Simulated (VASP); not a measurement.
# Quasiparticle energies of TiO2 (Rutile) in VASP, part 3 of 5

Aim: the quasiparticle gap of TiO2 (Rutile), and what it costs to get it. The cell is of the rutile type, one of the forms listed for this formula. The start is a cell from a database of measured crystal structures.

VASP 6.6.1, plane waves and PAW; the level of theory is named at each step.

Still holding for the runs below: This run has no spin polarisation, although Ti can carry a moment.

So far, quasiparticle gap on the mesh (eV): step 3 (G0W0, bands in the sums 64) 3.49; step 5 (G0W0, bands in the sums 96) 3.46. Also gap on the k-mesh (eV): step 2 (empty bands) 1.88.

### 6. Empty bands

This step: PBE, no spin polarisation; plane waves and PAW (Ti_sv_GW, O_GW) (VASP 6.6.1).

The empty bands are made again, for the run that follows.

File INCAR:

```
SYSTEM = TiO2
PREC = Accurate
ENCUT = 440
ISMEAR = 0
SIGMA = 0.01
LREAL = .FALSE.
GGA = PE
NBANDS = 128
LASPH = .TRUE.
ALGO = Exact
NELM = 1
LWAVE = .TRUE.
LCHARG = .FALSE.
LOPTICS = .TRUE.
NEDOS = 1000
CSHIFT = 0.1
```

File POSCAR:

```
TiO2
1.0
    4.5922000000      0.0000000000      0.0000000000
    0.0000000000      4.5922000000      0.0000000000
    0.0000000000      0.0000000000      2.9574000000
Ti O
2 4
Direct
    0.5000000000      0.5000000000      0.5000000000
    0.0000000000      0.0000000000      0.0000000000
    0.8049600000      0.1950400000      0.5000000000
    0.6950400000      0.6950400000      0.0000000000
    0.1950400000      0.8049600000      0.5000000000
    0.3049600000      0.3049600000      0.0000000000
```

File KPOINTS:

```
Automatic mesh
0
Gamma
4 4 4
0 0 0
```

Potentials, in the order of the species: Ti_sv_GW and O_GW (PBE family, release 64).

Command:

```sh
> mpirun -np 8 vasp_std
```

Log:

```text
[banner, memory and clock lines left out]
running    8 mpi-ranks, on    1 nodes
[...]
[... a notice as in an earlier step ...]

 LDA part: xc-table for (Slater+PW92), standard interpolation
 found WAVECAR, reading the header
  number of bands has changed, file:    30 present:   128
  trying to continue reading WAVECAR, but it might fail
 POSCAR, INCAR and KPOINTS ok, starting setup
[...]
reading WAVECAR
 random initialization beyond band           30
 the WAVECAR file was read successfully
 initial charge from wavefunction
 entering main loop
       N       E                     dE             d eps       ncg     rms          rms(c)
[... 1 cycle as in an earlier step ...]
   1 F= -.58207583E+02 E0= -.58207583E+02  d E =-.460457E-32
 writing wavefunctions
 optical routines
 imaginary and real dielectric function
 recalculating local potential from charge density
 direction            1
 direction            2
 direction            3
```

Elapsed: 40 s, on 8 MPI ranks of AMD EPYC 7R43, shared host; peak memory 1.7 GiB; 4.2 min of CPU time.

Parts of OUTCAR (step 6):

```text
  Total        0.5018782      0.5018782      0.3815832      0.0000000      0.0000000      0.0000000
  in kB       12.8930960     12.8930960      9.8027554      0.0000000      0.0000000      0.0000000
  external PRESSURE =      11.8629824 kB  Pullay stress =       0.0000000 kB

 POSITION                                       TOTAL-FORCE (eV/Angst)
 -----------------------------------------------------------------------------------
      2.29610      2.29610      1.47870         0.000000     -0.000000     -0.000000
      0.00000      0.00000      0.00000         0.000000     -0.000000     -0.000000
      3.69654      0.89566      1.47870        -0.071695      0.071695     -0.000000
      3.19176      3.19176      0.00000         0.071695      0.071695     -0.000000
      0.89566      3.69654      1.47870         0.071695     -0.071695     -0.000000
      1.40044      1.40044      0.00000        -0.071695     -0.071695      0.000000
 -----------------------------------------------------------------------------------
    total drift:                                0.000000     -0.000000     -0.000000

[... 3 parts as in an earlier step ...]

[... 2 further parts left out ...]
[key lines of the parts left out:]
E-fermi :   4.9227
```

WAVECAR now holds 128 bands for 48 electrons.

### 7. G0W0, bands in the sums 128

This step: G0W0 on PBE, no spin polarisation; plane waves and PAW (Ti_sv_GW, O_GW) (VASP 6.6.1).

The sums now run over 128 bands at the same response cutoff.

File INCAR:

```
SYSTEM = TiO2
PREC = Accurate
ENCUT = 440
ISMEAR = 0
SIGMA = 0.01
LREAL = .FALSE.
GGA = PE
NBANDS = 128
LASPH = .TRUE.
ALGO = EVGW0
NELMGW = 1
ENCUTGW = 200
NOMEGA = 64
PRECFOCK = Fast
NBANDSGW = 32
LWAVE = .FALSE.
LCHARG = .FALSE.
```

POSCAR is that of step 6.

KPOINTS is that of step 6.

Command:

```sh
> mpirun -np 8 vasp_std
```

Log:

```text
[banner, memory and clock lines left out]
running    8 mpi-ranks, on    1 nodes
[...]
[... a notice as in an earlier step ...]

 [... a notice as in an earlier step ...]

 LDA part: xc-table for (Slater+PW92), standard interpolation
 found WAVECAR, reading the header
 POSCAR, INCAR and KPOINTS ok, starting setup
[...]
reading WAVECAR
 the WAVECAR file was read successfully
 initial charge from wavefunction
 available memory per node:     89.74 GB, setting MAXMEM to     91895

 The Fermi energy was updated, please check that it is located mid-gap
 values below the HOMO (VB) or above the LUMO (CB) will cause erroneous energies
 E-fermi :   5.7821

 calculate exact exchange contribution
 the WAVEDER file was read successfully
energies w=
    0.000    0.000    0.846    0.000    1.691    0.000    2.531    0.000
    3.366    0.000    4.194    0.000    5.013    0.000    5.823    0.000
    6.622    0.000    7.411    0.000    8.188    0.000    8.955    0.000
[...]
total number of BLAS operations      11021.01 Gflops
NQ=  14    0.2500    0.0000    0.5000,
|.........|.........|.........|.........|.........|.........|.........|.........
 performed       9183000 updates of chi_q(r,r)
 total number of BLAS operations      11965.70 Gflops
NQ=  15    0.5000    0.0000    0.5000,
|.........|.........|.........|.........|.........|.........|.........|.........
 performed       9748000 updates of chi_q(r,r)
 total number of BLAS operations      12689.22 Gflops
NQ=  16    0.2500    0.2500    0.5000,
|.........|.........|.........|.........|.........|.........|.........|.........
 performed      10362000 updates of chi_q(r,r)
 total number of BLAS operations      13421.56 Gflops
NQ=  17    0.5000    0.2500    0.5000,
|.........|.........|.........|.........|.........|.........|.........|.........
 performed      11107000 updates of chi_q(r,r)
 total number of BLAS operations      14337.98 Gflops
NQ=  18    0.5000    0.5000    0.5000,
|.........|.........|.........|.........|.........|.........|.........|.........
 performed      11573000 updates of chi_q(r,r)
 total number of BLAS operations      14984.44 Gflops
 resolving degeneracies of screened two electron integrals

 calculate QP shifts <psi_nk| G(iteration)W_0 |psi_nk>: iteration 1
 entering main loop
```

Elapsed: 9 min, on 8 MPI ranks; peak memory 2.9 GiB; 60 min of CPU time.

From OUTCAR (step 7):

```text
 QP shifts <psi_nk| G(iteration)W_0 |psi_nk>: iteration 1
 for sc-GW calculations column KS-energies equals QP-energies in previous step
 and V_xc(KS)=  KS-energies - (<T + V_ion + V_H > + <T+V_H+V_ion>^1  + <V_x>^1)
 k-point   1 :       0.0000    0.0000    0.0000
  band No.  KS-energies  QP-energies   sigma(KS)   V_xc(KS)     V^pw_x(r,r')   Z            occupation Imag(sigma)
    ...
     21       4.1372       4.0926     -20.5858     -20.5236     -25.3393       0.7186       2.0000       0.2784
     22       4.3940       4.4485     -20.3175     -20.3937     -24.9803       0.7156       2.0000       0.2783
     23       4.3940       4.4485     -20.3175     -20.3937     -24.9803       0.7156       2.0000       0.2783
     24       4.8420       4.9090     -20.0617     -20.1569     -24.8998       0.7029       2.0000       0.2955
     25       6.7222       8.4155     -17.2173     -19.5936     -11.2112       0.7126       0.0000      -0.3404
     26       7.0306       8.6304     -17.0317     -19.2732     -11.2766       0.7137       0.0000      -0.3349
     27       7.2580       8.8730     -17.5692     -19.9102     -11.3917       0.6899       0.0000      -0.3736
     28       7.3492       9.0405     -17.7993     -20.2413     -11.4264       0.6926       0.0000      -0.3792
    ...

[... 1 part as in an earlier step ...]

[... 2 further parts left out ...]
[key lines of the parts left out:]
E-fermi :   5.7821
```

The gap is now 3.423 eV, -39 meV against the GW run before.

### 8. Empty bands

This step: PBE, no spin polarisation; plane waves and PAW (Ti_sv_GW, O_GW) (VASP 6.6.1).

The empty bands are made again, for the run that follows.

File INCAR:

```
SYSTEM = TiO2
PREC = Accurate
ENCUT = 440
ISMEAR = 0
SIGMA = 0.01
LREAL = .FALSE.
GGA = PE
NBANDS = 168
LASPH = .TRUE.
ALGO = Exact
NELM = 1
LWAVE = .TRUE.
LCHARG = .FALSE.
LOPTICS = .TRUE.
NEDOS = 1000
CSHIFT = 0.1
```

POSCAR is that of step 7.

KPOINTS is that of step 7.

Command:

```sh
> mpirun -np 8 vasp_std
```

Log:

```text
[banner, memory and clock lines left out]
running    8 mpi-ranks, on    1 nodes
[...]
[... a notice as in an earlier step ...]

 LDA part: xc-table for (Slater+PW92), standard interpolation
 found WAVECAR, reading the header
  number of bands has changed, file:    30 present:   168
  trying to continue reading WAVECAR, but it might fail
 POSCAR, INCAR and KPOINTS ok, starting setup
[...]
reading WAVECAR
 random initialization beyond band           30
 the WAVECAR file was read successfully
 initial charge from wavefunction
 entering main loop
       N       E                     dE             d eps       ncg     rms          rms(c)
DIA:   1    -0.582075834722E+02   -0.58208E+02    0.00000E+00     0   0.000E+00
   1 F= -.58207583E+02 E0= -.58207583E+02  d E =-.618217E-48
 writing wavefunctions
 optical routines
 imaginary and real dielectric function
 recalculating local potential from charge density
 direction            1
 direction            2
 direction            3
```

Elapsed: 27 s, on 8 MPI ranks; peak memory 1.8 GiB.

From OUTCAR (step 8):

```text
  Total        0.5018782      0.5018782      0.3815832      0.0000000      0.0000000      0.0000000
  in kB       12.8930961     12.8930961      9.8027554      0.0000000      0.0000000      0.0000000
  external PRESSURE =      11.8629826 kB  Pullay stress =       0.0000000 kB

 POSITION                                       TOTAL-FORCE (eV/Angst)
 -----------------------------------------------------------------------------------
      2.29610      2.29610      1.47870        -0.000000      0.000000      0.000000
      0.00000      0.00000      0.00000        -0.000000      0.000000      0.000000
      3.69654      0.89566      1.47870        -0.071695      0.071695     -0.000000
      3.19176      3.19176      0.00000         0.071695      0.071695     -0.000000
      0.89566      3.69654      1.47870         0.071695     -0.071695      0.000000
      1.40044      1.40044      0.00000        -0.071695     -0.071695      0.000000
 -----------------------------------------------------------------------------------
    total drift:                                0.000000     -0.000000     -0.000000

  FREE ENERGIE OF THE ION-ELECTRON SYSTEM (eV)
  ---------------------------------------------------
  free  energy   TOTEN  =       -58.2075834722 eV

  energy  without entropy=      -58.2075834722  energy(sigma->0) =      -58.20758347

[... 1 part as in an earlier step ...]

[... 2 further parts left out ...]
[key lines of the parts left out:]
E-fermi :   4.9429
```

WAVECAR now holds 168 bands for 48 electrons.

### 9. G0W0, bands in the sums 168

This step: G0W0 on PBE, no spin polarisation; plane waves and PAW (Ti_sv_GW, O_GW) (VASP 6.6.1).

The sums now run over 168 bands at the same response cutoff.

File INCAR:

```
SYSTEM = TiO2
PREC = Accurate
ENCUT = 440
ISMEAR = 0
SIGMA = 0.01
LREAL = .FALSE.
GGA = PE
NBANDS = 168
LASPH = .TRUE.
ALGO = EVGW0
NELMGW = 1
ENCUTGW = 200
NOMEGA = 64
PRECFOCK = Fast
NBANDSGW = 32
LWAVE = .FALSE.
LCHARG = .FALSE.
```

POSCAR is that of step 8.

KPOINTS is that of step 8.

Command:

```sh
> mpirun -np 8 vasp_std
```

Log:

```text
[banner, memory and clock lines left out]
running    8 mpi-ranks, on    1 nodes
[...]
[... a notice as in an earlier step ...]

 [... a notice as in an earlier step ...]

 LDA part: xc-table for (Slater+PW92), standard interpolation
 found WAVECAR, reading the header
 POSCAR, INCAR and KPOINTS ok, starting setup
[...]
reading WAVECAR
 the WAVECAR file was read successfully
 initial charge from wavefunction
 available memory per node:     89.68 GB, setting MAXMEM to     91830

 The Fermi energy was updated, please check that it is located mid-gap
 values below the HOMO (VB) or above the LUMO (CB) will cause erroneous energies
 E-fermi :   5.7821

 calculate exact exchange contribution
 the WAVEDER file was read successfully
energies w=
    0.000    0.000    0.846    0.000    1.691    0.000    2.531    0.000
    3.366    0.000    4.194    0.000    5.013    0.000    5.823    0.000
    6.622    0.000    7.411    0.000    8.189    0.000    8.955    0.000
[...]
total number of BLAS operations      14855.49 Gflops
NQ=  14    0.2500    0.0000    0.5000,
|.........|.........|.........|.........|.........|.........|.........|.........
 performed      12378000 updates of chi_q(r,r)
 total number of BLAS operations      16124.59 Gflops
NQ=  15    0.5000    0.0000    0.5000,
|.........|.........|.........|.........|.........|.........|.........|.........
 performed      13142000 updates of chi_q(r,r)
 total number of BLAS operations      17103.70 Gflops
NQ=  16    0.2500    0.2500    0.5000,
|.........|.........|.........|.........|.........|.........|.........|.........
 performed      13971000 updates of chi_q(r,r)
 total number of BLAS operations      18092.36 Gflops
NQ=  17    0.5000    0.2500    0.5000,
|.........|.........|.........|.........|.........|.........|.........|.........
 performed      14972000 updates of chi_q(r,r)
 total number of BLAS operations      19323.49 Gflops
NQ=  18    0.5000    0.5000    0.5000,
|.........|.........|.........|.........|.........|.........|.........|.........
 performed      15607000 updates of chi_q(r,r)
 total number of BLAS operations      20203.86 Gflops
 resolving degeneracies of screened two electron integrals

 calculate QP shifts <psi_nk| G(iteration)W_0 |psi_nk>: iteration 1
 entering main loop
```

The job ended after 6.5 min (8 MPI ranks; peak memory 3.1 GiB; 52 min of CPU time).

OUTCAR, selected parts (step 9):

```text
 QP shifts <psi_nk| G(iteration)W_0 |psi_nk>: iteration 1
 for sc-GW calculations column KS-energies equals QP-energies in previous step
 and V_xc(KS)=  KS-energies - (<T + V_ion + V_H > + <T+V_H+V_ion>^1  + <V_x>^1)
 k-point   1 :       0.0000    0.0000    0.0000
  band No.  KS-energies  QP-energies   sigma(KS)   V_xc(KS)     V^pw_x(r,r')   Z            occupation Imag(sigma)
    ...
     21       4.1372       3.9771     -20.7465     -20.5236     -25.3393       0.7188       2.0000       0.2726
     22       4.3940       4.3281     -20.4858     -20.3937     -24.9803       0.7155       2.0000       0.2719
     23       4.3940       4.3281     -20.4858     -20.3937     -24.9803       0.7155       2.0000       0.2719
     24       4.8420       4.7885     -20.2330     -20.1569     -24.8998       0.7029       2.0000       0.2895
     25       6.7222       8.2544     -17.4432     -19.5936     -11.2112       0.7125       0.0000      -0.3404
     26       7.0306       8.4737     -17.2511     -19.2732     -11.2766       0.7136       0.0000      -0.3350
     27       7.2580       8.7291     -17.7777     -19.9102     -11.3917       0.6899       0.0000      -0.3731
     28       7.3492       8.8832     -18.0261     -20.2413     -11.4264       0.6925       0.0000      -0.3786
    ...

[... 1 part as in an earlier step ...]

[... 2 further parts left out ...]
[key lines of the parts left out:]
E-fermi :   5.7821
```

The gap is now 3.398 eV, -26 meV against the GW run before.

### 10. Empty bands

This step: PBE, no spin polarisation; plane waves and PAW (Ti_sv_GW, O_GW) (VASP 6.6.1).

The empty bands are made again, for the run that follows.

File INCAR:

```
SYSTEM = TiO2
PREC = Accurate
ENCUT = 440
ISMEAR = 0
SIGMA = 0.01
LREAL = .FALSE.
GGA = PE
NBANDS = 216
LASPH = .TRUE.
ALGO = Exact
NELM = 1
LWAVE = .TRUE.
LCHARG = .FALSE.
LOPTICS = .TRUE.
NEDOS = 1000
CSHIFT = 0.1
```

POSCAR is that of step 9.

KPOINTS is that of step 9.

Command:

```sh
> mpirun -np 8 vasp_std
```

Log:

```text
[banner, memory and clock lines left out]
running    8 mpi-ranks, on    1 nodes
[...]
[... a notice as in an earlier step ...]

 LDA part: xc-table for (Slater+PW92), standard interpolation
 found WAVECAR, reading the header
  number of bands has changed, file:    30 present:   216
  trying to continue reading WAVECAR, but it might fail
 POSCAR, INCAR and KPOINTS ok, starting setup
[...]
reading WAVECAR
 random initialization beyond band           30
 the WAVECAR file was read successfully
 initial charge from wavefunction
 entering main loop
       N       E                     dE             d eps       ncg     rms          rms(c)
[... 1 cycle as in an earlier step ...]
   1 F= -.58207583E+02 E0= -.58207583E+02  d E =-.200409E-14
 writing wavefunctions
 optical routines
 imaginary and real dielectric function
 recalculating local potential from charge density
 direction            1
 direction            2
 direction            3
```

It took 19 s on 8 MPI ranks; peak memory 1.7 GiB; 2.4 min of CPU time.

OUTCAR, selected parts (step 10):

```text
  Total        0.5018782      0.5018782      0.3815832     -0.0000000      0.0000000      0.0000000
  in kB       12.8930961     12.8930961      9.8027555     -0.0000000      0.0000000      0.0000000
  external PRESSURE =      11.8629825 kB  Pullay stress =       0.0000000 kB

 POSITION                                       TOTAL-FORCE (eV/Angst)
 -----------------------------------------------------------------------------------
      2.29610      2.29610      1.47870         0.000000      0.000000      0.000000
      0.00000      0.00000      0.00000         0.000000      0.000000      0.000000
      3.69654      0.89566      1.47870        -0.071695      0.071695      0.000000
      3.19176      3.19176      0.00000         0.071695      0.071695      0.000000
      0.89566      3.69654      1.47870         0.071695     -0.071695     -0.000000
      1.40044      1.40044      0.00000        -0.071695     -0.071695     -0.000000
 -----------------------------------------------------------------------------------
    total drift:                                0.000000     -0.000000     -0.000000

[... 3 parts as in an earlier step ...]

[... 2 further parts left out ...]
[key lines of the parts left out:]
E-fermi :   4.8915
```

WAVECAR now holds 216 bands for 48 electrons.

### A fault in the set-up: too few frequencies

VASP gave no warning about it, but the frequency grid of the run of G0W0 on PBE for TiO2 with 64 bands and a gap of 3.486 eV is coarse. With NOMEGA = 64 and the range left to VASP, the grid reaches 412 eV, and near 10 eV its points lie 0.75 eV apart. A coarse grid also brings a wide broadening, because the default CSHIFT goes as OMEGAMAX/NOMEGA, and that shifts the quasiparticle levels.

The rerun takes more frequencies, sets the end of the grid's dense part (OMEGAMAX), and fixes CSHIFT so that grid and broadening can be tested one at a time. After a fresh ground state and empty bands, the GW step runs with these changes:

```diff
-NOMEGA = 64
+NOMEGA = 384
+MAXMEM = 1400
+OMEGAMAX = 30
+CSHIFT = 0.2
```

MAXMEM only caps each rank's memory. The series that tests it:

| run | NOMEGA | OMEGAMAX (eV) | CSHIFT (eV) | spacing near 10 eV (eV) | gap (eV) | wall time |
| --- | --- | --- | --- | --- | --- | --- |
| first run | 64 | default | default | 0.75 | 3.486 | 6.5 min |
| the same again | 64 | default | default | 0.75 | 3.487 | 2.4 min |
| test | 192 | 30 | 0.4 | 0.31 | 3.364 | 4.1 min |
| test | 192 | 30 | 0.2 | 0.31 | 3.346 | 3.8 min |
| rerun | 384 | 30 | 0.2 | 0.15 | 3.333 | 5.9 min |
| test | 384 | 30 | 0.1 | 0.15 | 3.302 | 5.4 min |

Doubling the grid from 192 to 384 points moves the gap by 13 meV. Halving the broadening from 0.4 to 0.2 eV moves it by 19 meV, and halving it again by 30 meV. So the frequency integration is still uncertain by about 0.08 eV. Differences are taken before rounding. The first run was on 8 MPI ranks of AMD EPYC 7R43 (Zen 3), shared host. The new runs used another build of VASP 6.6.1, on 16 MPI ranks of AMD EPYC (Zen 3) in a virtual machine, shared host.

Each of these GW runs was repeated in this way:

| run | first gap (eV) | rerun (eV) | change (eV) | direct gap (eV) | NOMEGA | last doubling (eV) | wall time, on various hosts |
| --- | --- | --- | --- | --- | --- | --- | --- |
| G0W0 on PBE, 64 bands | 3.486 | 3.333 | -0.154 | 3.574 → 3.444 | 64 → 384 | -0.013 | 6.5 min (8 ranks) → 5.9 min (16 ranks) |
| G0W0 on PBE, 96 bands | 3.463 | 3.310 | -0.153 | 3.532 → 3.397 | 64 → 384 | -0.013 | 8.4 min (8 ranks) → 6.8 min (16 ranks) |
| G0W0 on PBE, 128 bands (step 7) | 3.423 | 3.273 | -0.150 | 3.506 → 3.372 | 64 → 384 | +0.012 | 9 min (8 ranks) → 6.9 min (16 ranks) |
| G0W0 on PBE, 168 bands (step 9) | 3.398 | 3.252 | -0.146 | 3.466 → 3.321 | 64 → 768 | +0.001 | 6.5 min (8 ranks) → 16 min (14 ranks) |

The coarse grids put every gap about 0.15 eV too high. The reruns' values replace them. Differences between these gaps change by up to 0.008 eV. Any other number above that rests on the quasiparticle levels is still that of the coarse grid. Convergence in the bands, the response cutoff and the k mesh is a separate matter, which this test doesn't settle.

(Part 3 of 5 ends here.)

[Lines on the potential files, build, host, timing and source positions are cut from VASP's logs without a mark.]

[Logs are printed without paths, hosts, clocks, repeated set-up lines and the standing remarks that a program may print on its own settings, such as how far it seeks lower states.]

[Hosts, paths, dates, database ids (printed as entryN), source tags and the programs' standing remarks are cut or masked in the printed files.]

[Pressures printed for these runs are not shown converged in the cutoff: they can be off by several GPa and have the wrong sign.]

[In band tables of VASP the shares of atoms and orbitals are scaled to a sum of 1 inside the atoms' spheres.]
